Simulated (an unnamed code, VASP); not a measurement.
# GaN in two plane-wave programs, part 2 of 2

One calculation is typed for both programs; each brings its own data sets and cutoff. How far apart do they land?

VASP 6.6.1 and the unnamed code.

So far: The starting structure; VASP: G0W0 gap, PBE.

### Step 3. The unnamed code: G0W0 gap, PBE

Level of this step: the unnamed code beside VASP: G0W0 on Kohn-Sham DFT, plane waves, PBE, G0W0 (unnamed code).

The unnamed code runs on its default PAW (the set named soft_2) files.

The same cell, functional and mesh now go to the unnamed code, which takes its cutoff from its data sets.

Input file input.yaml:

```yaml
crystal:
  lattice:
    - [0.0, 2.2976981147, 2.2976981147]
    - [2.2976981147, 0.0, 2.2976981147]
    - [2.2976981147, 2.2976981147, 0.0]
  atoms:
    - { symbol: Ga, position: [0.0, 0.0, 0.0] }
    - { symbol: "N", position: [0.25, 0.25, 0.25] }
hamiltonian:
  xc: pbe
  pseudopotentials: { kind: paw }
kpoints:
  mp_grid: { grid: [6, 6, 6] }
scf:
  occupations: { method: fixed }
gw:
  n_empty_bands: 87
  ecut_chi: 150.0
  qp_bands: [v2, c2]
  qp_kpoints: band_edges
  screening: { model: contour_deformation }
```

Started as:

```
dft run input.yaml --threads 4 --pin off --max-ram 9216MiB --backend cpu --events-out ev --progress --plain --runs-dir out
```

Numbers of over 12 decimals in the logs are rounded to 6 here.

The log of the run:

```text
Engine: dft, aarch64-unknown-linux-gnu
Pseudopotentials: kind: paw
Pseudopotential: Ga, paw, valence charge 13, recommended cutoff 420 eV (normal), Ga.paw
Pseudopotential: N, paw, valence charge 5, recommended cutoff 420 eV (normal), N.paw
Functional definition: PBE
  parameter kappa = 0.804
  parameter beta = 0.066725
  exchange = pbe_x(kappa = kappa, mu = beta*pi^2/3)
  correlation = pbe_c(beta = beta)
Crystal: 2 atoms, lattice volume = 24.261 Å³
Basis set: ecut = 420 eV, 459 PW (Γ)
Bands: 13, of which v1, the nominal top of the filled ones, is band 9 counted from 1 (8 counted from 0)
Symmetry: 24 space group operations
Space group: F-43m (ITA 216), of the structure as read, at distance tolerance 2.9e-5 Å
k-points: 16 of 216 (time reversal used)
Non-local potential: Ga, projectors of the file, l = 0: 2, l = 1: 2, l = 2: 3, l = 3: 1
Non-local potential: N, projectors of the file, l = 0: 2, l = 1: 2, l = 2: 1
PAW form: soft (Blöchl's): semilocal exchange-correlation on the pseudo side does not see the compensation charge
PAW one-centre angular grid: Ga, 590 points (default); XC on 64 Gauss nodes
PAW one-centre angular grid: N, 110 points (default); XC on 64 Gauss nodes
Initial density: superposition of atomic densities (neutral atoms: chi_scale 0, normalization atom), corrected by the library's trained network
Initial wavefunctions: pseudopotential atomic-orbital guess
Functional: x = pbe(κ = 0.804, μ = 0.219515), c = pbe(β = 0.066725)
SCF iter   1: F=—  HF=-4167.890888 eV  |F-HF|=—  |Δ(HF+E_count)|=         —  Δρ=6.04e-4  dr2=2.95e-5  ethr=1.77e-3  ⟨swp⟩=4.1  Hψ=938  notcnv=0  defer=25
preconditioner: auto → none  [insulator: Δε(μ)=1.338 eV  Ē_g=18.316 eV  n_scr=8 (ndim 8)  ℏωp=32.0 eV  f_vac=0.002  ε∞_Penn≈4.0]
SCF iter   2: F=—  HF=-4167.891196 eV  |F-HF|=—  |Δ(HF+E_count)|=   3.07e-4  Δρ=3.23e-4  dr2=6.66e-6  ethr=1.64e-7  ⟨swp⟩=2.9  Hψ=531  notcnv=0  defer=31
SCF iter   3: F=—  HF=-4167.891235 eV  |F-HF|=—  |Δ(HF+E_count)|=   3.97e-5  Δρ=1.33e-4  dr2=1.19e-6  ethr=3.70e-8  ⟨swp⟩=2.0  Hψ=342  notcnv=0  defer=32
SCF iter   4: F=—  HF=-4167.891244 eV  |F-HF|=—  |Δ(HF+E_count)|=   9.09e-6  Δρ=5.01e-5  dr2=5.75e-7  ethr=6.60e-9  ⟨swp⟩=2.0  Hψ=352  notcnv=0  defer=32
iter 5 did not close the SCF: its close was put off for the readings that it lacked (scf_convergence_deferred on its scf_iter line)
SCF iter   5: F=-4167.891244 eV  HF=-4167.891244 eV  |F-HF|=3.96e-8  |Δ(HF+E_count)|=   6.77e-8  Δρ=1.76e-5  dr2=6.50e-8  ethr=3.19e-9  ⟨swp⟩=2.0  Hψ=337  notcnv=0  defer=32
SCF iter   6: F=-4167.891244 eV  HF=-4167.891244 eV  |F-HF|=5.60e-9  |Δ(HF+E_count)|=   2.16e-9  Δρ=7.00e-6  dr2=6.88e-9  ethr=3.61e-10  ⟨swp⟩=3.6  Hψ=924  notcnv=0
SCF 1 converged in 6 iterations: F = -4167.891244 eV  dr2 = 6.88e-9
  greatest PAW one-centre occupation: 0.995 electrons in one spin orbital (limit 2), on the Ga atom at site 0 (counted from 0), in its partial waves of l = 2
NSCF: frozen V_eff on 16 k-points
G₀W₀ screening: q 1/16
G₀W₀ screening: q 2/16 (q-point 6)
G₀W₀ screening: q 3/16 (q-point 7)
G₀W₀ screening: q 4/16 (q-point 8)
G₀W₀ screening: q 5/16 (q-point 11)
G₀W₀ screening: q 6/16 (q-point 14)
G₀W₀ screening: q 7/16 (q-point 15)
G₀W₀ screening: q 8/16 (q-point 9)
G₀W₀ screening: q 9/16 (q-point 12)
G₀W₀ screening: q 10/16 (q-point 16)
G₀W₀ screening: q 11/16 (q-point 2)
G₀W₀ screening: q 12/16 (q-point 3)
G₀W₀ screening: q 13/16 (q-point 5)
G₀W₀ screening: q 14/16 (q-point 10)
G₀W₀ screening: q 15/16 (q-point 4)
G₀W₀ screening: q 16/16 (q-point 13)
G₀W₀ self-energy: k 1/8
G₀W₀ self-energy: k 2/8
G₀W₀ self-energy: k 3/8
G₀W₀ self-energy: k 4/8
G₀W₀ self-energy: k 5/8
G₀W₀ self-energy: k 6/8
G₀W₀ self-energy: k 7/8
G₀W₀ self-energy: k 8/8
NSCF: frozen V_eff on 1 k-points
NSCF: frozen V_eff on 1 k-points
SCF converged after 6 iterations
Free energy (F): -4167.891244 eV
Harris-Foulkes:  -4167.891244 eV  (|F-HF|=5.60e-9)
Internal energy: -4167.891244 eV  (E = F + TS)
E sigma→0 (E₀):  -4167.891244 eV
Fermi energy:    8.796987 eV
--- Per-component energies (eV) ---
  E_band       = -19.479074
  E_kinetic    = 244.806982
  E_local      = -1995.435779  (includes V_loc(G=0)·N_el)
  E_nonlocal   = 474.159471
  E_hartree    = 913.837213
  E_xc         = -127.950063
  E_vxc        = -133.003338  (∫ρ·V_xc dr)
  E_paw        = -2120.409395  (= ΣΔE_a)
  E_vpaw       = -437.677267  (= ΣTr[D̂ρ^β])
  E_aug_tail   = 0.000082  (compensation charges beyond the density's cutoff)
  E_ewald      = -1556.899756
  E_smearing   = -0.000000  (= −TS)
  E_closure    = 0.000000  (closes the sum)
  Σ components = -4167.891244   (vs F -4167.891244, Δ=0.00e0)
--- Band table (eV; the first three rows and the last of 16) ---
  k-point 0: bands = [... 5 lower, -4.3947, 8.7970, 8.7970, 8.7970, 10.1387, 18.7381, 18.7381, 18.7381]
  k-point 1: bands = [... 5 lower, -4.3956, 6.5273, 8.5436, 8.5436, 11.7909, 17.7040, 19.0717, 19.0717]
  k-point 2: bands = [... 5 lower, -3.8315, 3.6438, 8.0981, 8.0981, 12.8772, 17.1175, 19.0829, 19.0829]
  k-point 15: bands = [... 5 lower, -2.5095, 3.1828, 5.5999, 5.6226, 13.9939, 16.2034, 19.6607, 19.7942]
--- G₀W₀: contour deformation, 7 samples at zero and on the imaginary axis and 3 off it, 216 q-points, 87 empty bands' worth ---
  eigenvalues of the whole cell's RPA ε∞ on this k-mesh (on a slab, of 1 + 4πα/V) = 7.9321, 7.9321, 7.9321; static W/v taken at q = 0 is 0.126070
  gw.qp_kpoints: band_edges: 8 of 16 stored k-points solved, in 1 pass; an edge of the gap read off the rows below is read off those points alone
    valence top: of the k-points left out ik 4 came nearest to being solved in a further pass, in band 8 (counted from 1, as in the quasiparticle table): it holds the edge there only if its correction is more favourable than any solved in that band by at least 0.735 eV; those differ by 0.267 eV
    conduction bottom: of the k-points left out ik 4 came nearest to being solved in a further pass, in band 10 (counted from 1, as in the quasiparticle table): it holds the edge there only if its correction is more favourable than any solved in that band by at least 1.893 eV; those differ by 0.503 eV
    ik  band        ε_KS         Σx   Σc(E_QP)       V_xc       Z   E_QP_lin       E_QP  E_QP is
     0     8      8.7970   -23.2942     2.9951   -19.7936  0.7466     8.2831     8.2915  root
     0     9      8.7970   -23.2942     2.9951   -19.7936  0.7466     8.2831     8.2915  root
     0    10     10.1387   -11.5490    -3.5742   -15.5702  0.7827    10.5913    10.5857  root
     0    11     18.7381    -7.6611    -5.3920   -13.6218  0.7743    19.3191    19.3068  root
     1     8      8.5436   -23.0244     3.0601   -19.4325  0.7459     8.0023     8.0118  root
     1     9      8.5436   -23.0244     3.0601   -19.4325  0.7459     8.0023     8.0118  root
     1    10     11.7909   -11.9316    -3.7605   -16.2186  0.7723    12.3261    12.3173  root
     1    11     17.7040    -8.0773    -5.3443   -14.0121  0.7690    18.3078    18.2944  root
     2     8      8.0981   -22.5729     3.1798   -18.8189  0.7442     7.5122     7.5240  root
     2     9      8.0981   -22.5729     3.1798   -18.8189  0.7442     7.5122     7.5240  root
     2    10     12.8772   -10.3416    -4.4291   -15.3503  0.7804    13.4684    13.4568  root
     2    11     17.1175    -8.8768    -5.5767   -15.1039  0.7471    17.7874    17.7680  root
     3     8      7.8970   -22.3683     3.2293   -18.5494  0.7433     7.2948     7.3074  root
     3     9      7.8970   -22.3683     3.2293   -18.5494  0.7433     7.2948     7.3074  root
     3    10     13.0358   -10.0291    -4.4794   -15.0703  0.7874    13.6084    13.5976  root
     3    11     17.2221    -8.9259    -5.8210   -15.3907  0.7250    17.8831    17.8659  root
     8     8      7.1776   -21.6292     3.3074   -17.6566  0.7407     6.4943     6.5124  root
     8     9      8.4201   -22.8810     3.0975   -19.2435  0.7453     7.8701     7.8801  root
     8    10     13.2046   -11.3590    -4.3936   -16.4033  0.7642    13.8711    13.8553  root
     8    11     17.0890    -8.9204    -5.2511   -14.7900  0.7661    17.7226    17.7075  root
     9     8      6.8306   -21.3759     3.4595   -17.2319  0.7372     6.1265     6.1462  root
     9     9      6.8306   -21.3759     3.4595   -17.2319  0.7372     6.1265     6.1462  root
     9    10     12.9422    -8.4602    -4.2249   -12.9834  0.7876    13.2430    13.2404  root
     9    11     15.3558   -10.1493    -4.9893   -15.8659  0.7762    16.1046    16.0831  root
    12     8      6.2897   -20.8316     3.5757   -16.5447  0.7332     5.5561     5.5785  root
    12     9      6.2897   -20.8316     3.5757   -16.5447  0.7332     5.5561     5.5785  root
    12    10     12.1289    -8.1868    -3.9770   -12.3113  0.7995    12.2770    12.2764  root
    12    11     15.1060    -9.9183    -4.8148   -15.3852  0.7832    15.7745    15.7582  root
    14     8      5.3051   -20.6464     3.8076   -16.0662  0.7218     4.5000     4.5325  root
    14     9      6.5972   -20.9971     3.4470   -16.8429  0.7370     5.8680     5.8899  root
    14    10     15.1832    -9.0805    -4.6245   -14.1236  0.7701    15.6078    15.6017  root
    14    11     15.8204   -10.6657    -5.3637   -16.8553  0.7514    16.6805    16.6463  root
```

Wall time 17 s (4 threads of Arm Neoverse V1, shared host); peak memory 0.42 GiB; 52 s of CPU time.

### Step 4. Side by side

Known differences besides the potentials themselves: the two programs' PAW sets differ in cores and partial waves; the cutoff is 420 eV in the unnamed code and 450 eV in VASP; VASP leaves aspherical gradient terms in its spheres out (LASPH is not set), the unnamed code keeps them; the unnamed code integrates over frequency by contour deformation, VASP on a grid of NOMEGA points. Total energies have different zeros and are not compared.

Compared:

```csv
quantity,unnamed code,VASP,difference
G0W0 gap on the mesh (eV),2.31,2.38,-0.07
PBE gap under it (eV),1.34,1.35,0.00
```

### Step 5. What came out

```yaml
difference_in_g0w0_gap_on_the_mesh_g0w0_gap_pbe: -0.071 eV
```

In words: The difference in G0W0 gap on the mesh is -0.071 eV (G0W0 gap, PBE), within the 0.15 eV picked in this series as the mark of a large difference. Such differences can come from data sets, numerical settings and the points named under the comparisons, not from the functional's error against experiment.

### Rerun on a finer frequency grid

The run discussed here is shown in an earlier part, not in this one.

VASP gave no warning about it, but the frequency grid of VASP's G0W0 run is coarse. NOMEGA = 48 has to cover frequencies up to 212 eV, and near 10 eV its points are 0.49 eV apart. Unless CSHIFT is set, fewer frequencies also mean a wider broadening of the response, and a wide broadening shifts the quasiparticle levels.

The cure is more frequencies, with the end of the grid's dense part (OMEGAMAX) set by hand. CSHIFT is fixed as well, or the broadening would change with every grid. After a fresh ground state and empty bands, the GW step runs with these changes:

```diff
-NOMEGA = 48
+NOMEGA = 384
+MAXMEM = 1400
+OMEGAMAX = 30
+CSHIFT = 0.2
```

MAXMEM only caps each rank's memory. Started by `mpirun -np 8 vasp_std`, it gives these band edges in OUTCAR:

```text
 k-point   1 :       0.0000    0.0000    0.0000
  band No.  KS-energies  QP-energies   sigma(KS)   V_xc(KS)     V^pw_x(r,r')   Z            occupation Imag(sigma)
    ...
      9       4.4991       4.0463     -18.0949     -17.4872     -20.9665       0.7452       2.0000       0.0304
     10       5.8443       6.3766     -12.5121     -13.1958      -9.1456       0.7785       0.0000      -0.0426
```

One finer run alone wouldn't show convergence, so it is part of a series:

| run | NOMEGA | OMEGAMAX (eV) | CSHIFT (eV) | spacing near 10 eV (eV) | gap (eV) |
| --- | --- | --- | --- | --- | --- |
| first run | 48 | default | default | 0.49 | 2.379 |
| the same again | 48 | default | default | 0.49 | 2.379 |
| test | 192 | 30 | 0.4 | 0.30 | 2.360 |
| test | 192 | 30 | 0.2 | 0.30 | 2.329 |
| rerun | 384 | 30 | 0.2 | 0.15 | 2.330 |

Doubling the grid from 192 to 384 points moves the gap by 1 meV. Halving the broadening from 0.4 to 0.2 eV moves it by 31 meV. So the frequency integration is now good to about 0.03 eV. The first run was on 8 MPI ranks of Intel Xeon 6975P-C (Granite Rapids), shared host. The new runs used another build of VASP 6.6.1, on 8 MPI ranks of AMD EPYC (Zen 4) in a virtual machine, shared host.

The quasiparticle gap on this mesh is 2.33 eV, not 2.38 eV: the first grid put it 0.05 eV (2 %) too high. The GW correction to the starting gap is +0.99 eV in place of +1.03 eV. Any other number that rests on VASP's first quasiparticle levels is still that of the coarse grid. Convergence in the bands, the response cutoff and the k mesh is a separate matter, which this test doesn't settle.

Beside the unnamed code, whose run is unchanged:

| quantity (eV) | unnamed code | VASP, first | VASP, rerun | difference, first | difference, rerun |
| --- | --- | --- | --- | --- | --- |
| G0W0 gap | 2.31 | 2.38 | 2.33 | -0.07 | -0.02 |

The two programs' G0W0 gaps were 0.07 eV apart, and now are 0.02 eV apart. Most of the first difference came from VASP's frequency grid.

[Lines on the potential files, build, host, timing and source positions are cut from VASP's logs without a mark.]

[Logs are printed without paths, hosts, clocks, repeated set-up lines and the standing remarks that a program may print on its own settings, such as how far it seeks lower states.]

[Hosts, paths, dates, database ids (printed as entryN), source tags and the programs' standing remarks are cut or masked in the printed files.]
